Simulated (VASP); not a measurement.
# SiGe3 (R3m) in VASP: notebook

Aim: see how the results for SiGe3 move with the level of theory and the settings. Levels: PBEsol, PBE. Tasks: G0W0 quasiparticle levels.

All numbers are computed with VASP 6.6.1; they aren't measurements. Logs are shortened: lines on timing, memory, paths and dates and some standing lists are left out, and cuts for length are marked.

### Step 1. The cell of the first run

It takes space group R3m (No. 160, trigonal). The conventional cell has a = 3.968 Å, b = 3.968 Å, c = 19.402 Å, α = 90.00°, β = 90.00°, γ = 120.00°. Si (site symmetry 3m) has 4 Ge at 2.40 to 2.42 Å within 3.2 Å. Within 3.2 Å of Ge (site symmetry 3m) lie 4 Ge at 2.44 to 2.46 Å. Within 3.2 Å of Ge (site symmetry 3m) lie 3 Si at 2.42 Å and 1 Ge at 2.46 Å. Within 3.2 Å of Ge (site symmetry 3m) lie 1 Si at 2.40 Å and 3 Ge at 2.44 Å.

### Step 2. G0W0 quasiparticle levels, PBEsol

File POSCAR:

```
SiGe3
1.0
    1.9838896615      1.1453992301      6.4671925880
   -1.9838896615      1.1453992301      6.4671925880
    0.0000000000     -2.2907984602      6.4671925880
Si Ge
1 3
Direct
    1.0000856423      0.0000856423      0.0000856423
    0.5000462097      0.5000462097      0.5000462097
    0.3734068851      0.3734068851      0.3734068851
    0.8764612631      0.8764612631      0.8764612631
```

File INCAR.step1:

```
SYSTEM = SiGe3
PREC = Accurate
ENCUT = 500
EDIFF = 1E-8
ISMEAR = 0
SIGMA = 0.01
LREAL = .FALSE.
LASPH = .TRUE.
NELM = 60
ALGO = Normal
LWAVE = .TRUE.
LCHARG = .FALSE.
GGA = PS
```

File INCAR.step2:

```
SYSTEM = SiGe3
PREC = Accurate
ENCUT = 500
EDIFF = 1E-8
ISMEAR = 0
SIGMA = 0.01
LREAL = .FALSE.
LASPH = .TRUE.
NELM = 1
ALGO = Exact
LWAVE = .TRUE.
LCHARG = .FALSE.
GGA = PS
NBANDS = 253
LOPTICS = .TRUE.
ISTART = 1
```

File INCAR.step3:

```
SYSTEM = SiGe3
PREC = Accurate
ENCUT = 500
EDIFF = 1E-8
ISMEAR = 0
SIGMA = 0.01
LREAL = .FALSE.
LASPH = .TRUE.
ALGO = EVGW0
LWAVE = .FALSE.
LCHARG = .FALSE.
GGA = PS
NELMGW = 1
NBANDS = 253
ENCUTGW = 60.0
NOMEGA = 48
PRECFOCK = Fast
ISTART = 1
NBANDSGW = 31
```

File KPOINTS:

```
regular mesh
0
G
  2 2 2
  0 0 0
```

Potentials or basis: VASP PAW PBE potentials, release 64 (Si_GW, Ge_d_GW).

Started as:

```bash
$ cat potpaw_PBE.64/Si_GW/POTCAR potpaw_PBE.64/Ge_d_GW/POTCAR > POTCAR
$ cp INCAR.step1 INCAR
$ mpirun -np 1 vasp_std > vasp.out
$ cp INCAR.step2 INCAR
$ mpirun -np 1 vasp_std > vasp.out
$ cp INCAR.step3 INCAR
$ mpirun -np 1 vasp_std > vasp.out
```

OUTCAR:

```text
SYSTEM = SiGe3
   PREC = Accurate
   ENCUT = 500
   EDIFF = 1E-8
   ISMEAR = 0
   LREAL = .FALSE.
   LASPH = .TRUE.
   GGA = PS
   NELMGW = 1
   ENCUTGW = 60.0
   PRECFOCK = Fast
   ISTART = 1

 ion  position               nearest neighbor table
   1  0.000  0.000  0.000-   4 2.40   3 2.42   3 2.42   3 2.42
   2  0.500  0.500  0.500-   4 2.44   4 2.44   4 2.44   3 2.46
   3  0.373  0.373  0.373-   1 2.42   1 2.42   1 2.42   2 2.46
   4  0.876  0.876  0.876-   1 2.40   2 2.44   2 2.44   2 2.44

  LATTYP: Found a trigonal (rhomboedric) cell.
 ALAT       =     6.8609283305
 COS(alpha) =     0.8327757493

  Lattice vectors:

 A1 = (   1.9838896615,   1.1453992301,   6.4671925880)
 A2 = (  -1.9838896615,   1.1453992301,   6.4671925880)
 A3 = (   0.0000000000,  -2.2907984602,   6.4671925880)

Analysis of symmetry for initial positions (statically):
=====================================================================
 Subroutine PRICEL returns:
 Original cell was already a primitive cell.

 Routine SETGRP: Setting up the symmetry group for a
 trigonal (rhombohedral) supercell.

 Subroutine GETGRP returns: Found  6 space group operations
 (whereof  6 operations were pure point group operations)
 out of a pool of 12 trial point group operations.

The static configuration has the point symmetry C_3v.

Analysis of symmetry for dynamics (positions and initial velocities):
=====================================================================
 Subroutine PRICEL returns:
 Original cell was already a primitive cell.

 Routine SETGRP: Setting up the symmetry group for a
 trigonal (rhombohedral) supercell.

 Subroutine GETGRP returns: Found  6 space group operations
 (whereof  6 operations were pure point group operations)
 out of a pool of 12 trial point group operations.

The dynamic configuration has the point symmetry C_3v.

 Subroutine INISYM returns: Found  6 space group operations
 (whereof  6 operations are pure point group operations),
 and found     1 'primitive' translations

----------------------------------------------------------------------------------------

                                     Primitive cell

  volume of cell :      88.1742

  direct lattice vectors                    reciprocal lattice vectors
     1.983889661  1.145399230  6.467192588     0.252030145  0.145509672  0.051542200
    -1.983889661  1.145399230  6.467192588    -0.252030145  0.145509672  0.051542200
     0.000000000 -2.290798460  6.467192588     0.000000000 -0.291019345  0.051542200

  length of vectors
     6.860928330  6.860928330  6.860928330     0.295548401  0.295548401  0.295548401

  position of ions in fractional coordinates (direct lattice)
     0.000085642  0.000085642  0.000085642
     0.500046210  0.500046210  0.500046210
     0.373406885  0.373406885  0.373406885
     0.876461263  0.876461263  0.876461263

  ion indices of the primitive-cell ions
   primitive index   ion index
                 1           1
                 2           2
                 3           3
                 4           4

----------------------------------------------------------------------------------------

 KPOINTS: regular mesh

Automatic generation of k-mesh.
 Grid dimensions read from file:
 generate k-points for:    2    2    2

 Generating k-lattice:

  Cartesian coordinates                     Fractional coordinates (reciprocal lattice)
     0.126015073  0.072754836  0.025771100     0.500000000  0.000000000 -0.000000000
    -0.126015073  0.072754836  0.025771100     0.000000000  0.500000000 -0.000000000
     0.000000000 -0.145509672  0.025771100    -0.000000000 -0.000000000  0.500000000

  Length of vectors
     0.147774201  0.147774201  0.147774201

  Shift w.r.t. Gamma in fractional coordinates (k-lattice)
     0.000000000  0.000000000  0.000000000

 Subroutine IBZKPT returns following result:
 ===========================================

 Found      4 irreducible k-points:

 Following reciprocal coordinates:
            Coordinates               Weight
  0.000000  0.000000  0.000000      1.000000
  0.500000 -0.000000  0.000000      3.000000
  0.500000  0.500000  0.000000      3.000000
  0.500000  0.500000  0.500000      1.000000
   k-points           NKPTS =      4   k-points in BZ     NKDIM =      8   number of bands    NBANDS=    253
   number of dos      NEDOS =    301   number of ions     NIONS =      4
   total plane-waves  NPLWV = 125000
   dimension x,y,z NGX =    50 NGY =   50 NGZ =   50
   dimension x,y,z NGXF=   100 NGYF=  100 NGZF=  100
   ions per type =               1   3
   NGX,Y,Z   is equivalent  to a cutoff of  12.12, 12.12, 12.12 a.u.
   NGXF,Y,Z  is equivalent  to a cutoff of  24.23, 24.23, 24.23 a.u.
 SYSTEM =  SiGe3
   PREC   = accura    normal or accurate (medium, high low for compatibility)
   ISTART =      1    job   : 0-new  1-cont  2-samecut
   ICHARG =      0    charge: 1-file 2-atom 10-const
   ISPIN  =      1    spin polarized calculation?
   LNONCOLLINEAR =      F non collinear calculations
   LSORBIT =      F    spin-orbit coupling
   LASPH  =      T    aspherical Exc in radial PAW
   ENCUT  =  500.0 eV  36.75 Ry    6.06 a.u.  12.51 12.51 12.51*2*pi/ulx,y,z
   NELM   =     60;   NELMIN=  2; NELMDL=  0     # of ELM steps
   EDIFF  = 0.1E-07   stopping-criterion for ELM
   LREAL  =      F    real-space projection
   EDIFFG = 0.1E-06   stopping-criterion for IOM
   NSW    =      0    number of steps for IOM
   IBRION =     -1    ionic relax: 0-MD 1-quasi-New 2-CG
   NFREE  =      0    steps in history (QN), initial steepest desc. (CG)
   ISIF   =      0    stress and relaxation
   ISYM   =      3    0-nonsym 1-usesym 2-fastsym
   POTIM  = 0.5000    time-step for ionic-motion
   TEBEG  =    0.0;   TEEND  =   0.0 temperature during run
   PSTRESS=    0.0 pullay stress
   NELECT =      46.0000    total number of electrons
   NUPDOWN=      -1.0000    fix difference up-down
   EMIN   =  10.00;   EMAX   =-10.00  energy-range for DOS
   EFERMI =   0.00;   METHOD = LEGACY
   ISMEAR =     0;   SIGMA  =   0.01  broadening in eV -4-tet -1-fermi 0-gaus
   EFERMI_NEDOS =   21; number of points for ismear=-14 and -15
   IALGO  =     38    algorithm
   IMIX   =      4    mixing-type and parameters
     AMIX     =   0.40;   BMIX     =  1.00
     AMIX_MAG =   1.60;   BMIX_MAG =  1.00
  volume/ion in A,a.u.               =      22.04       148.76
  Fermi-wavevector in a.u.,A,eV,Ry     =   1.317893  2.490457 23.631185  1.736843
  Thomas-Fermi vector in A             =   2.447902
   LORBIT       =      0    0 simple, 1 ext, 2 COOP (PROOUT), +10 PAW based schemes
   GGA     = PS    functional components
   LHFCALC =     T    Hartree Fock is set to
   PRECFOCK=fast      Normal, Fast or Accurate (Low or Medium for compatibility)
   ENCUT4O =  -1.0   cutoff for four orbital integrals eV
   NKREDX  =     1    reduce k-point grid by
   NKREDY  =     1    reduce k-point grid by
   NKREDZ  =     1    reduce k-point grid by
   AEXX    =    1.0000 exact exchange contribution
   HFSCREEN=    0.0000 screening length (either q_TF or 0.3 A-1)
   HFSCREENC=   0.0000 screening length for correlation (either q_TF or 0.3 A-1)
   ENCUTFOCK=  -1.0 apply spherical cutoff to Coloumb kernel
   IVDW    =     0    specifies the selected vdW correction
   LEPSILON=     F    determine dielectric tensor
   LRPA    =     F    only Hartree local field effects (RPA)
   LRPAFORCE           =     F    calculate RPA forces
   ENCUTGW             =  60.0    cutoff for response function in eV
   ENCUTGWSOFT         =  48.0    soft cutoff for Coulomb kernel in GW response function in eV
   ENCUTLF             =  -1.0    cutoff for local field effects
   NELMGW              =     1    number of iterations in solving QP/BSE equation
   NELMHF              =     1    number of iterations in the inner HF iteration
   NKREDLFX            =     1    NKREDLFY  =   1   NKREDLFZ  =   1
 non-spin polarized calculation
 Gauss-broadening in eV      SIGMA  =   0.01
  energy-cutoff  :      500.00
  volume of cell :       88.17
 maximum number of plane-waves:      2243
  NGX = 28; NGY = 28; NGZ = 28
   NGX = 25   NGY = 25   NGZ = 25
 maximum number of plane-waves:        99
 NGX is ok and might be reduce to    18

 QP shifts <psi_nk| G(iteration)W_0 |psi_nk>: iteration 1
 for sc-GW calculations column KS-energies equals QP-energies in previous step
 and V_xc(KS)=  KS-energies - (<T + V_ion + V_H > + <T+V_H+V_ion>^1  + <V_x>^1)

 k-point   1 :       0.0000    0.0000    0.0000
  band No.  KS-energies  QP-energies   sigma(KS)   V_xc(KS)     V^pw_x(r,r')   Z            occupation Imag(sigma)

      1     -21.1114     -25.1084     -28.8121     -22.9633     -37.9419       0.6834       2.0000       0.3879
      2     -21.1024     -25.1082     -28.8149     -22.9514     -37.9656       0.6832       2.0000       0.3961
      3     -21.1024     -25.1082     -28.8149     -22.9514     -37.9656       0.6832       2.0000       0.3961
      4     -21.0385     -25.0500     -28.8439     -22.9688     -37.9665       0.6828       2.0000       0.3957
      5     -21.0385     -25.0500     -28.8439     -22.9688     -37.9665       0.6828       2.0000       0.3957
      6     -20.9725     -25.0200     -28.9538     -23.0416     -38.0408       0.6846       2.0000       0.3817
[... 23 lines left out ...]
     30       7.0622       7.2696      -9.8989     -10.1634      -5.1143       0.7844       0.0000      -0.1641
     31      10.0782      10.0592      -7.8213      -7.7980      -2.4865       0.8168       0.0000      -0.3169

 k-point   2 :       0.5000   -0.0000    0.0000
  band No.  KS-energies  QP-energies   sigma(KS)   V_xc(KS)     V^pw_x(r,r')   Z            occupation Imag(sigma)

      1     -21.1342     -25.1246     -28.7874     -22.9439     -37.9271       0.6829       2.0000       0.3980
      2     -21.1104     -25.1194     -28.8114     -22.9445     -37.9661       0.6833       2.0000       0.4025
      3     -21.0798     -25.0928     -28.8300     -22.9653     -37.9719       0.6843       2.0000       0.4042
      4     -21.0208     -25.0410     -28.8542     -22.9756     -37.9857       0.6839       2.0000       0.3975
      5     -21.0017     -25.0414     -28.9177     -23.0160     -38.0167       0.6845       2.0000       0.3855
      6     -20.9627     -25.0316     -28.9760     -23.0489     -38.0490       0.6865       2.0000       0.3779
[... 23 lines left out ...]
     30       9.3271       9.5927     -10.2854     -10.6229      -5.2172       0.7867       0.0000      -0.2554
     31       9.8764      10.1356     -10.4933     -10.8194      -5.3908       0.7949       0.0000      -0.2766

 k-point   3 :       0.5000    0.5000    0.0000
  band No.  KS-energies  QP-energies   sigma(KS)   V_xc(KS)     V^pw_x(r,r')   Z            occupation Imag(sigma)

      1     -21.1326     -25.1308     -28.7943     -22.9469     -37.9312       0.6838       2.0000       0.3981
      2     -21.1099     -25.1222     -28.8129     -22.9450     -37.9670       0.6838       2.0000       0.4024
      3     -21.0813     -25.0915     -28.8266     -22.9619     -37.9678       0.6838       2.0000       0.4069
      4     -21.0217     -25.0407     -28.8521     -22.9735     -37.9839       0.6837       2.0000       0.3987
      5     -21.0043     -25.0432     -28.9106     -23.0111     -38.0105       0.6846       2.0000       0.3887
      6     -20.9626     -25.0210     -28.9602     -23.0441     -38.0375       0.6860       2.0000       0.3744
[... 23 lines left out ...]
     30      12.9637      13.4514     -10.6897     -11.3247      -4.5423       0.7680       0.0000      -0.5495
     31      12.9782      13.4468     -10.7599     -11.3676      -4.4841       0.7712       0.0000      -0.5688

 k-point   4 :       0.5000    0.5000    0.5000
  band No.  KS-energies  QP-energies   sigma(KS)   V_xc(KS)     V^pw_x(r,r')   Z            occupation Imag(sigma)

      1     -21.1107     -25.1134     -28.8108     -22.9626     -37.9421       0.6844       2.0000       0.3909
      2     -21.1032     -25.1076     -28.8123     -22.9503     -37.9640       0.6831       2.0000       0.3957
      3     -21.1032     -25.1076     -28.8123     -22.9503     -37.9640       0.6831       2.0000       0.3957
      4     -21.0378     -25.0496     -28.8450     -22.9699     -37.9679       0.6828       2.0000       0.3950
      5     -21.0378     -25.0496     -28.8450     -22.9699     -37.9679       0.6828       2.0000       0.3950
      6     -20.9722     -25.0323     -28.9512     -23.0414     -38.0412       0.6870       2.0000       0.3834
[... 23 lines left out ...]
     30       9.0998       9.5349     -10.6305     -11.1781      -5.7616       0.7945       0.0000      -0.2439
     31       9.6059       9.9842     -10.5041     -10.9800      -5.3011       0.7949       0.0000      -0.2916
```

Run time: 9.7 min. Hardware: 1 thread of Intel Xeon 8259CL, shared host; peak memory 0.86 GiB.

What came out:

```
Band gap on the k mesh, mean-field level : 0.27 eV, direct
Quasiparticle gap                        : 0.86 eV
Least direct quasiparticle gap           : 1.03 eV
```

Mean-field levels at points of the mesh, in eV from the valence-band top:
| k point | band 21 | band 22 | band 23 | band 24 | band 25 | band 26 |
| --- | --- | --- | --- | --- | --- | --- |
| (0.00, 0.00, 0.00) | -0.01 | 0.00 | 0.00 | 0.27 | 0.84 | 2.42 |
| (0.50, 0.00, 0.00) | -3.70 | -2.52 | -2.31 | 1.11 | 1.49 | 4.18 |
| (0.50, 0.50, 0.00) | -3.07 | -1.39 | -1.37 | 0.32 | 0.54 | 0.79 |
| (0.50, 0.50, 0.50) | -1.05 | -0.73 | -0.73 | 0.81 | 0.89 | 3.26 |

Caveat: the k points lie up to 0.93 Å⁻¹ apart; screening cutoff and mesh are small and nothing is extrapolated, so the quasiparticle values aren't converged.

### Step 3. G0W0 quasiparticle levels, PBE

POSCAR is that of step 2.

File INCAR.step1:

```
PREC = Accurate
ENCUT = 500
EDIFF = 1E-8
ISMEAR = 0
SIGMA = 0.01
LREAL = False
LASPH = True
NELM = 100
ALGO = Normal
LWAVE = True
LCHARG = False
GGA = PE
```

File INCAR.step2:

```
PREC = Accurate
ENCUT = 500
EDIFF = 1E-8
ISMEAR = 0
SIGMA = 0.01
LREAL = False
LASPH = True
NELM = 1
ALGO = Exact
LWAVE = True
LCHARG = False
GGA = PE
NBANDS = 253
LOPTICS = True
ISTART = 1
```

File INCAR.step3:

```
PREC = Accurate
ENCUT = 500
EDIFF = 1E-8
ISMEAR = 0
SIGMA = 0.01
LREAL = False
LASPH = True
ALGO = EVGW0
LWAVE = False
LCHARG = False
GGA = PE
NELMGW = 1
NBANDS = 253
ENCUTGW = 60.0
NOMEGA = 48
PRECFOCK = Fast
ISTART = 1
NBANDSGW = 31
```

File KPOINTS:

```
regular mesh
0
Gamma
  2 2 2
```

Potentials or basis: VASP PAW PBE potentials, release 64 (Si_GW, Ge_d_GW).

Started as:

```bash
$ cat potpaw_PBE.64/Si_GW/POTCAR potpaw_PBE.64/Ge_d_GW/POTCAR > POTCAR
$ cp INCAR.step1 INCAR
$ mpirun -np 1 vasp_std > vasp.out
$ cp INCAR.step2 INCAR
$ mpirun -np 1 vasp_std > vasp.out
$ cp INCAR.step3 INCAR
$ mpirun -np 1 vasp_std > vasp.out
```

OUTCAR:

```text
PREC = Accurate
   ENCUT = 500
   EDIFF = 1E-8
   ISMEAR = 0
   LREAL = False
   LASPH = True
   GGA = PE
   NELMGW = 1
   ENCUTGW = 60.0
   PRECFOCK = Fast
   ISTART = 1

 ion  position               nearest neighbor table
   1  0.000  0.000  0.000-   4 2.40   3 2.42   3 2.42   3 2.42
   2  0.500  0.500  0.500-   4 2.44   4 2.44   4 2.44   3 2.46
   3  0.373  0.373  0.373-   1 2.42   1 2.42   1 2.42   2 2.46
   4  0.876  0.876  0.876-   1 2.40   2 2.44   2 2.44   2 2.44

  LATTYP: Found a trigonal (rhomboedric) cell.
 ALAT       =     6.8609283305
 COS(alpha) =     0.8327757493

  Lattice vectors:

 A1 = (   1.9838896615,   1.1453992301,   6.4671925880)
 A2 = (  -1.9838896615,   1.1453992301,   6.4671925880)
 A3 = (   0.0000000000,  -2.2907984602,   6.4671925880)

Analysis of symmetry for initial positions (statically):
=====================================================================
 Subroutine PRICEL returns:
 Original cell was already a primitive cell.

 Routine SETGRP: Setting up the symmetry group for a
 trigonal (rhombohedral) supercell.

[... 117 lines left out ...]
   EFERMI_NEDOS =   21; number of points for ismear=-14 and -15
   IALGO  =     38    algorithm
   IMIX   =      4    mixing-type and parameters
     AMIX     =   0.40;   BMIX     =  1.00
     AMIX_MAG =   1.60;   BMIX_MAG =  1.00
  volume/ion in A,a.u.               =      22.04       148.76
  Fermi-wavevector in a.u.,A,eV,Ry     =   1.317893  2.490457 23.631185  1.736843
  Thomas-Fermi vector in A             =   2.447902
   LORBIT       =      0    0 simple, 1 ext, 2 COOP (PROOUT), +10 PAW based schemes
   GGA     = PE    functional components
   LHFCALC =     T    Hartree Fock is set to
   PRECFOCK=fast      Normal, Fast or Accurate (Low or Medium for compatibility)
   ENCUT4O =  -1.0   cutoff for four orbital integrals eV
   NKREDX  =     1    reduce k-point grid by
   NKREDY  =     1    reduce k-point grid by
   NKREDZ  =     1    reduce k-point grid by
   AEXX    =    1.0000 exact exchange contribution
   HFSCREEN=    0.0000 screening length (either q_TF or 0.3 A-1)
   HFSCREENC=   0.0000 screening length for correlation (either q_TF or 0.3 A-1)
   ENCUTFOCK=  -1.0 apply spherical cutoff to Coloumb kernel
   IVDW    =     0    specifies the selected vdW correction
   LEPSILON=     F    determine dielectric tensor
   LRPA    =     F    only Hartree local field effects (RPA)
   LRPAFORCE           =     F    calculate RPA forces
   ENCUTGW             =  60.0    cutoff for response function in eV
   ENCUTGWSOFT         =  48.0    soft cutoff for Coulomb kernel in GW response function in eV
   ENCUTLF             =  -1.0    cutoff for local field effects
   NELMGW              =     1    number of iterations in solving QP/BSE equation
   NELMHF              =     1    number of iterations in the inner HF iteration
   NKREDLFX            =     1    NKREDLFY  =   1   NKREDLFZ  =   1
 non-spin polarized calculation
 Gauss-broadening in eV      SIGMA  =   0.01
  energy-cutoff  :      500.00
  volume of cell :       88.17
 maximum number of plane-waves:      2243
  NGX = 28; NGY = 28; NGZ = 28
   NGX = 25   NGY = 25   NGZ = 25
 maximum number of plane-waves:        99
 NGX is ok and might be reduce to    18

 QP shifts <psi_nk| G(iteration)W_0 |psi_nk>: iteration 1
 for sc-GW calculations column KS-energies equals QP-energies in previous step
 and V_xc(KS)=  KS-energies - (<T + V_ion + V_H > + <T+V_H+V_ion>^1  + <V_x>^1)

 k-point   1 :       0.0000    0.0000    0.0000
  band No.  KS-energies  QP-energies   sigma(KS)   V_xc(KS)     V^pw_x(r,r')   Z            occupation Imag(sigma)

      1     -21.0256     -25.0177     -28.8393     -23.0089     -37.9692       0.6847       2.0000       0.3719
      2     -21.0164     -25.0164     -28.8400     -22.9965     -37.9907       0.6845       2.0000       0.3802
      3     -21.0164     -25.0164     -28.8400     -22.9965     -37.9907       0.6845       2.0000       0.3802
      4     -20.9529     -24.9522     -28.8688     -23.0139     -37.9909       0.6831       2.0000       0.3804
      5     -20.9529     -24.9522     -28.8688     -23.0139     -37.9909       0.6831       2.0000       0.3804
      6     -20.8852     -24.9226     -28.9742     -23.0880     -38.0666       0.6859       2.0000       0.3665
[... 128 lines left out ...]
     30       9.2881       9.6081     -10.6693     -11.0716      -5.8016       0.7955       0.0000      -0.2222
     31       9.8001      10.0660     -10.5440     -10.8778      -5.3619       0.7965       0.0000      -0.2799
```

It took 4.3 min on 1 thread of Intel Xeon Platinum 8559C (Emerald Rapids), shared host; peak memory 0.85 GiB.

What came out:

| Quantity | Value |
| --- | --- |
| Band gap on the k mesh, mean-field level | 0.34 eV, direct |
| Quasiparticle gap | 0.73 eV |
| Least direct quasiparticle gap | 0.91 eV |

Caveat: the k points lie up to 0.93 Å⁻¹ apart; screening cutoff and mesh are small and nothing is extrapolated, so the quasiparticle values aren't converged.

Refining the calculation:

There is a warning in the output of one of the VASP runs behind these results (SiGe3, GW on PBEsol, 2×2×2 mesh):

```
Automatic setting of frequency mesh for GW failed. Frequency mesh
properly not suitable for determining QP energies. Consider
increasing number of kpoints.
```

The frequency grid, with NOMEGA = 48 and OMEGAMAX left to VASP, is too coarse for a Kohn–Sham gap of 0.27 eV. The warning speaks of k-points, but it appears when OMEGAMAX/NOMEGA is more than about half the Kohn–Sham gap, and a denser frequency grid ends it on the same k mesh.

The run was repeated with these lines in the INCAR, and nothing else changed:

```
NOMEGA = 240
OMEGAMAX = 30
```

The warning no longer appears. A third run, with NOMEGA = 368, tests whether that is enough.

|  | first run | second run | third run |
| --- | --- | --- | --- |
| quasiparticle gap (eV) | 0.86 | 0.83 | 0.83 |
| least direct quasiparticle gap (eV) | 1.03 | 0.99 | 1.00 |

Here the coarse grid did little harm: the three values of the gap lie within 0.03 eV, and those of the direct gap within 0.04 eV. That could only be known by checking. The k mesh, the bands and the response cutoff are unchanged, so this says nothing about their convergence.

All runs used VASP 6.6.1, the later ones in a build with local bug fixes that don't change this comparison. The second took 211 s on one core of an Intel Xeon 6975P-C, on a shared host.
